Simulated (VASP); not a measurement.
# LuAl3N4 (P1) in VASP: relaxation of cell and atoms with PBE

Aim: the relaxation of cell and atoms of LuAl3N4 with PBE.

Program: VASP 6.6.1. These are calculated values, not measurements. Logs are shortened: lines on timing, memory, paths and dates and some standing lists are left out, and cuts for length are marked.

## (1) Starting point

The typed cell holds 8 atoms: a = 3.147 Å, b = 3.143 Å, c = 10.643 Å, α = 88.69°, β = 90.86°, γ = 119.61°.

The cell was built by a generator and needn't be a form met in nature.

## (2) Relaxation of cell and atoms, PBE

INCAR reads:

```
PREC = Normal
ENCUT = 520
EDIFF = 1E-5
ISMEAR = 0
SIGMA = 0.05
LREAL = Auto
LASPH = T
NELM = 80
ALGO = Fast
ISIF = 3
LWAVE = F
LCHARG = F
GGA = PE
IBRION = 2
NSW = 110
EDIFFG = -0.03
ISYM = 0
```

KPOINTS reads:

```
Automatic mesh
0
Gamma
  6 6 2
```

POSCAR reads:

```
LuAl3N4
1.0
    3.1464080500      0.0117499300     -0.0241481600
   -1.5630287800      2.7267069100      0.0366525700
   -0.0791843800      0.0930636600     10.6426298800
Lu Al N
1 3 4
Direct
    0.9723707700      0.9737837400      0.9037672200
    0.3296464000      0.6674933900      0.6507031900
    0.3724690800      0.6708552900      0.1761313000
    0.6764342600      0.3610061000      0.4261703200
    0.3747225100      0.6628681300      0.4733087200
    0.3193666000      0.6400675500      0.9990593900
    0.6918763300      0.3106078100      0.2366245900
    0.6707405700      0.3402614500      0.7141487300
```

Potentials or basis: VASP PAW PBE potentials, release 64 (Lu, Al, N).

Run with:

```
$ cat potpaw_PBE.64/Lu/POTCAR potpaw_PBE.64/Al/POTCAR potpaw_PBE.64/N/POTCAR > POTCAR
$ mpirun -np 1 vasp_std > vasp.out
```

OUTCAR:

```text
PREC = Normal
   ENCUT = 520
   EDIFF = 1E-5
   ISMEAR = 0
   LREAL = Auto
   LASPH = T
   NELM = 80
   ISIF = 3
   GGA = PE
   IBRION = 2
   NSW = 110
   EDIFFG = -0.03
   ISYM = 0

 ion  position               nearest neighbor table
   1  0.972  0.974  0.904-   6 2.06   6 2.09   6 2.10   8 2.68   8 2.69   8 2.78   2 3.21   2 3.27
                             2 3.27   3 3.34   3 3.44   3 3.50
   2  0.330  0.667  0.651-   5 1.90   8 1.92   8 1.93   8 1.97   4 2.98   4 3.01   4 3.02   1 3.21
                             1 3.27   1 3.27
   3  0.372  0.671  0.176-   7 1.87   6 1.89   7 1.94   7 1.97   4 3.11   4 3.28   4 3.29   1 3.34
                             1 3.44   1 3.50
   4  0.676  0.361  0.426-   5 1.73   5 1.97   5 1.98   7 2.03   2 2.98   2 3.01   2 3.02   3 3.11
                             3 3.28   3 3.29
   5  0.375  0.663  0.473-   4 1.73   2 1.90   4 1.97   4 1.98
   6  0.319  0.640  0.999-   3 1.89   1 2.06   1 2.09   1 2.10
   7  0.692  0.311  0.237-   3 1.87   3 1.94   3 1.97   4 2.03
   8  0.671  0.340  0.714-   2 1.92   2 1.93   2 1.97   1 2.68   1 2.69   1 2.78

IMPORTANT INFORMATION: All symmetrisations will be switched off!
NOSYMM: (Re-)initialisation of all symmetry stuff for point group C_1.

----------------------------------------------------------------------------------------

                                     Primitive cell

  volume of cell :      91.4897

  direct lattice vectors                    reciprocal lattice vectors
     3.146408050  0.011749930 -0.024148160     0.317149768  0.181789245  0.000770048
    -1.563028780  2.726706910  0.036652570    -0.001391387  0.365988328 -0.003210709
    -0.079184380  0.093063660 10.642629880     0.000724406 -0.000847961  0.093974543

  length of vectors
     3.146522654  3.143140619 10.643331329     0.365556970  0.366005056  0.093981160

  position of ions in fractional coordinates (direct lattice)
     0.972370770  0.973783740  0.903767220
     0.329646400  0.667493390  0.650703190
     0.372469080  0.670855290  0.176131300
     0.676434260  0.361006100  0.426170320
     0.374722510  0.662868130  0.473308720
     0.319366600  0.640067550  0.999059390
     0.691876330  0.310607810  0.236624590
     0.670740570  0.340261450  0.714148730

  ion indices of the primitive-cell ions
   primitive index   ion index
                 1           1
                 2           2
                 3           3
                 4           4
                 5           5
                 6           6
                 7           7
                 8           8

----------------------------------------------------------------------------------------

 KPOINTS: Automatic mesh

Automatic generation of k-mesh.
 Grid dimensions read from file:
 generate k-points for:    6    6    2

 Generating k-lattice:

  Cartesian coordinates                     Fractional coordinates (reciprocal lattice)
     0.052858295  0.030298208  0.000128341     0.166666667  0.000000000  0.000000000
    -0.000231898  0.060998055 -0.000535118     0.000000000  0.166666667  0.000000000
     0.000362203 -0.000423981  0.046987271     0.000000000 -0.000000000  0.500000000

  Length of vectors
     0.060926162  0.061000843  0.046990580

  Shift w.r.t. Gamma in fractional coordinates (k-lattice)
     0.000000000  0.000000000  0.000000000

 Subroutine IBZKPT returns following result:
 ===========================================

 Found     40 irreducible k-points:

 Following reciprocal coordinates:
            Coordinates               Weight
  0.000000  0.000000  0.000000      1.000000
  0.166667  0.000000 -0.000000      2.000000
  0.333333  0.000000  0.000000      2.000000
  0.500000  0.000000 -0.000000      1.000000
 -0.000000  0.166667 -0.000000      2.000000
  0.166667  0.166667 -0.000000      2.000000
[... 16 lines left out ...]
  0.333333 -0.000000  0.500000      2.000000
  0.500000  0.000000  0.500000      1.000000
 [... further k-points ...]
   k-points           NKPTS =     40   k-points in BZ     NKDIM =     40   number of bands    NBANDS=     32
   number of dos      NEDOS =    301   number of ions     NIONS =      8
   total plane-waves  NPLWV =  19440
   dimension x,y,z NGX =    18 NGY =   18 NGZ =   60
   dimension x,y,z NGXF=    36 NGYF=   36 NGZF=  120
   ions per type =               1   3   4
   NGX,Y,Z   is equivalent  to a cutoff of   9.51,  9.52,  9.37 a.u.
   NGXF,Y,Z  is equivalent  to a cutoff of  19.02, 19.04, 18.74 a.u.
 SYSTEM =  unknown system
   PREC   = normal    normal or accurate (medium, high low for compatibility)
   ISTART =      0    job   : 0-new  1-cont  2-samecut
   ICHARG =      2    charge: 1-file 2-atom 10-const
   ISPIN  =      1    spin polarized calculation?
   LNONCOLLINEAR =      F non collinear calculations
   LSORBIT =      F    spin-orbit coupling
   LASPH  =      T    aspherical Exc in radial PAW
   ENCUT  =  520.0 eV  38.22 Ry    6.18 a.u.   5.85  5.84 19.79*2*pi/ulx,y,z
   NELM   =     80;   NELMIN=  2; NELMDL= -5     # of ELM steps
   EDIFF  = 0.1E-04   stopping-criterion for ELM
   LREAL  =      T    real-space projection
   EDIFFG = -.3E-01   stopping-criterion for IOM
   NSW    =    110    number of steps for IOM
   IBRION =      2    ionic relax: 0-MD 1-quasi-New 2-CG
   NFREE  =      1    steps in history (QN), initial steepest desc. (CG)
   ISIF   =      3    stress and relaxation
   ISYM   =      0    0-nonsym 1-usesym 2-fastsym
   POTIM  = 0.5000    time-step for ionic-motion
   TEBEG  =    0.0;   TEEND  =   0.0 temperature during run
   PSTRESS=    0.0 pullay stress
   NELECT =      54.0000    total number of electrons
   NUPDOWN=      -1.0000    fix difference up-down
   EMIN   =  10.00;   EMAX   =-10.00  energy-range for DOS
   EFERMI =   0.00;   METHOD = LEGACY
   ISMEAR =     0;   SIGMA  =   0.05  broadening in eV -4-tet -1-fermi 0-gaus
   EFERMI_NEDOS =   21; number of points for ismear=-14 and -15
   IALGO  =     68    algorithm
   IMIX   =      4    mixing-type and parameters
     AMIX     =   0.40;   BMIX     =  1.00
     AMIX_MAG =   1.60;   BMIX_MAG =  1.00
  volume/ion in A,a.u.               =      11.44        77.18
  Fermi-wavevector in a.u.,A,eV,Ry     =   1.373247  2.595061 25.657978  1.885808
  Thomas-Fermi vector in A             =   2.498781
   LORBIT       =      0    0 simple, 1 ext, 2 COOP (PROOUT), +10 PAW based schemes
   GGA     = PE    functional components
   LHFCALC =     F    Hartree Fock is set to
   AEXX    =    0.0000 exact exchange contribution
   IVDW    =     0    specifies the selected vdW correction
   LEPSILON=     F    determine dielectric tensor
   LRPA    =     F    only Hartree local field effects (RPA)
 conjugate gradient relaxation of ions
 non-spin polarized calculation
 RMM-DIIS sequential band-by-band and
 Gauss-broadening in eV      SIGMA  =   0.05
  energy-cutoff  :      520.00
  volume of cell :       91.49
 maximum number of plane-waves:      2480
   NGX = 11   NGY = 11   NGZ = 39

--------------------------------------- Ionic step        1  -------------------------------------------

 number of electron      54.0000004 magnetization

 Free energy of the ion-electron system (eV)
  ---------------------------------------------------
  entropy T*S    EENTRO =        -0.00000000
  ext. energy  EPLUGINS =         0.00000000
  ---------------------------------------------------
  free energy    TOTEN  =       -59.03449966 eV

  energy without entropy =      -59.03449966  energy(sigma->0) =      -59.03449966

------------------------ aborting loop because EDIFF is reached ----------------------------------------

  FORCE on cell =-STRESS in cart. coord.  units (eV):
  Direction    XX          YY          ZZ          XY          YZ          ZX
  --------------------------------------------------------------------------------------
  -------------------------------------------------------------------------------------
  Total        6.2518733      3.6771186     -2.8746285     -1.9888697     -0.4799263     -0.4355908
  in kB      109.4835271     64.3941257    -50.3408270    -34.8293162     -8.4045247     -7.6281162
  external PRESSURE =      41.1789419 kB  Pullay stress =       0.0000000 kB
[... 107 lines left out ...]
  FREE ENERGIE OF THE ION-ELECTRON SYSTEM (eV)
  ---------------------------------------------------
  free  energy   TOTEN  =       -59.6271156412 eV

  energy  without entropy=      -59.6271156412  energy(sigma->0) =      -59.62711564

[... ionic steps 4 to 30 ...]

--------------------------------------- Ionic step       31  -------------------------------------------

 number of electron      53.9999993 magnetization

------------------------ aborting loop because EDIFF is reached ----------------------------------------

  FORCE on cell =-STRESS in cart. coord.  units (eV):
  Direction    XX          YY          ZZ          XY          YZ          ZX
  --------------------------------------------------------------------------------------
  -------------------------------------------------------------------------------------
  Total       -0.0403611     -0.0492411      0.0425353     -0.0193747      0.0044152     -0.0071254
  in kB       -0.6919437     -0.8441798      0.7292171     -0.3321555      0.0756937     -0.1221572
  external PRESSURE =      -0.2689688 kB  Pullay stress =       0.0000000 kB
[... 69 lines left out ...]
  energy  without entropy=      -59.7156226134  energy(sigma->0) =      -59.71562261

--------------------------------------- Ionic step       33  -------------------------------------------

 number of electron      53.9999993 magnetization

 Free energy of the ion-electron system (eV)
  ---------------------------------------------------
  entropy T*S    EENTRO =        -0.00000000
  ext. energy  EPLUGINS =         0.00000000
  ---------------------------------------------------
  free energy    TOTEN  =       -59.71568517 eV

  energy without entropy =      -59.71568517  energy(sigma->0) =      -59.71568517

 E-fermi :   5.2217     XC(G=0): -11.1518

 val. band max:        5.0084913371   @ k =   0.5000   0.0000   0.5000
 cond. band min:       7.8306280657   @ k =   0.5000   0.0000   0.5000
 fundamental gap:      2.8221367286
 Fermi energy:         5.2217197214

 k-point     1 :       0.0000    0.0000    0.0000
  band No.  band energies     occupation
      1     -48.5260      2.00000
      2     -19.5548      2.00000
      3     -18.9495      2.00000
      4     -18.9454      2.00000
      5     -10.1408      2.00000
      6      -9.2513      2.00000
[... 829 lines left out ...]
     31      10.8121      0.00000
     32      11.7372      0.00000

 [... further k-points ...]
[... 5 lines left out ...]
  --------------------------------------------------------------------------------------
  -------------------------------------------------------------------------------------
  Total       -0.1479429     -0.1500142     -0.1741229     -0.0168616      0.0082464     -0.0014405
  in kB       -2.5357122     -2.5712139     -2.9844317     -0.2890052      0.1413423     -0.0246899
  external PRESSURE =      -2.6971193 kB  Pullay stress =       0.0000000 kB
[... 23 lines left out ...]
  FREE ENERGIE OF THE ION-ELECTRON SYSTEM (eV)
  ---------------------------------------------------
  free  energy   TOTEN  =       -59.7156851721 eV

  energy  without entropy=      -59.7156851721  energy(sigma->0) =      -59.71568517

 reached required accuracy - stopping structural energy minimisation
```

Run time: 28 min. Hardware: 1 thread of Intel Xeon Platinum 8488C (Sapphire Rapids), shared host; peak memory 0.22 GiB.

Results:

```yaml
Free_energy: -59.7157 eV
Relaxed_volume: 11.68 Å³/atom
Relaxed_cell: a = 3.205 Å, b = 3.203 Å, c = 10.511 Å, α = 90.03°, β = 90.01°, γ = 119.99°
Space_group_after_relaxing_to_0.05_Å: P3m1 (No. 156)
Energy_gained_by_relaxing: 85.1 meV/atom
Ionic_steps: 33
Pressure_after_relaxing: -0.3 GPa
Largest_force_after_relaxing: 0.018 eV/Å
Band_gap_on_the_k_mesh: 2.82 eV, direct
```

Forces on the atoms (eV/Å):
```
Lu   0.001  0.000 -0.001
Al   0.003 -0.006 -0.008
Al   0.006  0.000  0.005
Al  -0.012  0.000 -0.002
N   -0.002 -0.001  0.013
N    0.002  0.014 -0.012
N    0.002  0.001  0.006
N    0.001 -0.008 -0.001
```

The path:
| step | energy change (eV) | largest force (eV/Å) | pressure (GPa) | volume (Å³) |
| --- | --- | --- | --- | --- |
| 1 | 0.0000 | 4.8668 | 4.12 | 91.49 |
| 2 | -0.3019 | 2.2244 | -1.31 | 95.35 |
| 3 | -0.5926 | 0.6260 | -1.60 | 93.54 |
| 4 | -0.5925 | 0.5852 | 0.20 | 93.50 |
| 5 | -0.6420 | 0.3755 | -0.29 | 93.78 |
| 6 | -0.6423 | 0.3795 | -0.56 | 93.81 |
| 7 | -0.6588 | 0.2736 | -0.67 | 93.39 |
| 8 | -0.6588 | 0.2948 | 0.17 | 93.31 |
| 9 | -0.6590 | 0.2850 | 0.34 | 93.34 |
| 10 | -0.6660 | 0.1476 | -0.09 | 93.47 |
| 11 | -0.6664 | 0.2096 | 0.02 | 93.50 |
| 12 | -0.6713 | 0.1379 | -0.27 | 93.60 |
| 13 | -0.6714 | 0.1470 | -0.18 | 93.60 |
| 14 | -0.6747 | 0.0850 | -0.07 | 93.48 |
| 15 | -0.6760 | 0.1755 | 0.36 | 93.33 |
| 16 | -0.6779 | 0.1179 | -0.10 | 93.41 |
| 17 | -0.6792 | 0.1092 | -0.32 | 93.53 |
| 18 | -0.6801 | 0.0760 | -0.03 | 93.37 |
| 19 | -0.6801 | 0.0998 | 0.31 | 93.29 |
| 20 | -0.6802 | 0.0850 | 0.03 | 93.31 |
| 21 | -0.6802 | 0.0952 | 0.27 | 93.30 |
| 22 | -0.6802 | 0.0867 | 0.09 | 93.30 |
| 23 | -0.6806 | 0.0415 | 0.25 | 93.31 |
| 24 | -0.6807 | 0.0478 | 0.13 | 93.31 |
| 25 | -0.6810 | 0.0353 | 0.02 | 93.40 |
| 26 | -0.6810 | 0.0338 | 0.09 | 93.44 |
| 27 | -0.6809 | 0.0479 | -0.25 | 93.52 |
| 28 | -0.6810 | 0.0477 | -0.27 | 93.46 |
| 29 | -0.6810 | 0.0508 | -0.21 | 93.45 |
| 30 | -0.6810 | 0.0560 | -0.09 | 93.44 |
| 31 | -0.6811 | 0.0386 | -0.03 | 93.46 |
| 32 | -0.6811 | 0.0364 | 0.03 | 93.45 |
| 33 | -0.6812 | 0.0185 | -0.27 | 93.48 |

Final structure:
```
CELL_PARAMETERS angstrom
3.20544 0.00076 0.00020
-1.60212 2.77408 -0.00124
-0.00199 -0.00278 10.51085
ATOMIC_POSITIONS crystal
Lu 0.00637 0.99164 0.90148
Al 0.34393 0.66393 0.65343
Al 0.34200 0.66081 0.17744
Al 0.67751 0.32954 0.41574
N 0.34410 0.66305 0.47505
N 0.34049 0.65916 0.99969
N 0.67579 0.32796 0.23711
N 0.67744 0.33085 0.71998
```

Levels at points of the mesh, in eV from the valence-band top:
```tsv
k point	band 23	band 24	band 25	band 26	band 27	band 28	band 29	band 30	band 31	band 32
(0.00, 0.00, 0.00)	-0.52	-0.52	-0.51	-0.19	-0.19	3.01	4.36	5.46	6.05	6.07
(0.50, 0.00, 0.00)	-1.97	-1.23	-1.20	-1.13	-0.03	2.99	4.30	4.84	6.19	6.80
(0.00, 0.50, 0.00)	-1.98	-1.25	-1.21	-1.15	-0.04	3.00	4.31	4.84	6.20	6.87
(0.50, 0.50, 0.00)	-1.98	-1.23	-1.20	-1.14	-0.03	2.99	4.31	4.84	6.19	6.82
(0.00, 0.00, 0.50)	-1.19	-0.49	-0.48	-0.22	-0.21	3.27	4.53	5.02	6.06	6.07
(0.50, 0.00, 0.50)	-1.69	-1.50	-1.27	-0.95	0.00	2.82	4.49	4.99	5.80	6.73
(0.00, 0.50, 0.50)	-1.69	-1.51	-1.28	-0.97	-0.01	2.83	4.50	4.98	5.80	6.76
(0.50, 0.50, 0.50)	-1.69	-1.51	-1.27	-0.96	-0.01	2.83	4.50	4.98	5.80	6.74
```

Caveat: spin-orbit coupling is left out, which moves the levels of the heavy elements. A k mesh can miss the band edges.

Refining the calculation:

There is a warning in the output of the VASP run above:

```
You have a (more or less) 'small supercell' and for smaller cells
it is recommended to use the reciprocal-space projection scheme!
The real-space optimization is not efficient for small cells and it
is also less accurate ...
Therefore, set LREAL=.FALSE. in the INCAR file.
```

LREAL = Auto evaluates the projectors on a real-space grid. That approximation is meant to save time in large cells, and LREAL = .FALSE. avoids its error.

So the calculation was run again with this line in the INCAR, and nothing else changed:

```
LREAL = .FALSE.
```

The warning no longer appears.

|  | first run | second run |
| --- | --- | --- |
| energy per atom, σ → 0 (eV) | -7.4645 | -7.4647 |
| relaxed volume per atom (Å³) | 11.68 | 11.67 |
| relaxed length of the first cell vector (Å) | 3.205 | 3.204 |
| relaxed length of the second cell vector (Å) | 3.203 | 3.203 |
| relaxed length of the third cell vector (Å) | 10.511 | 10.504 |
| gap on the k mesh (eV) | 2.82 | 2.82 |

Here the values hardly move, which could only be known by checking.

Both runs used VASP 6.6.1, the later one in a build with local bug fixes. The second took 16 min on one core of an Intel Xeon 6975P-C, on a shared host.
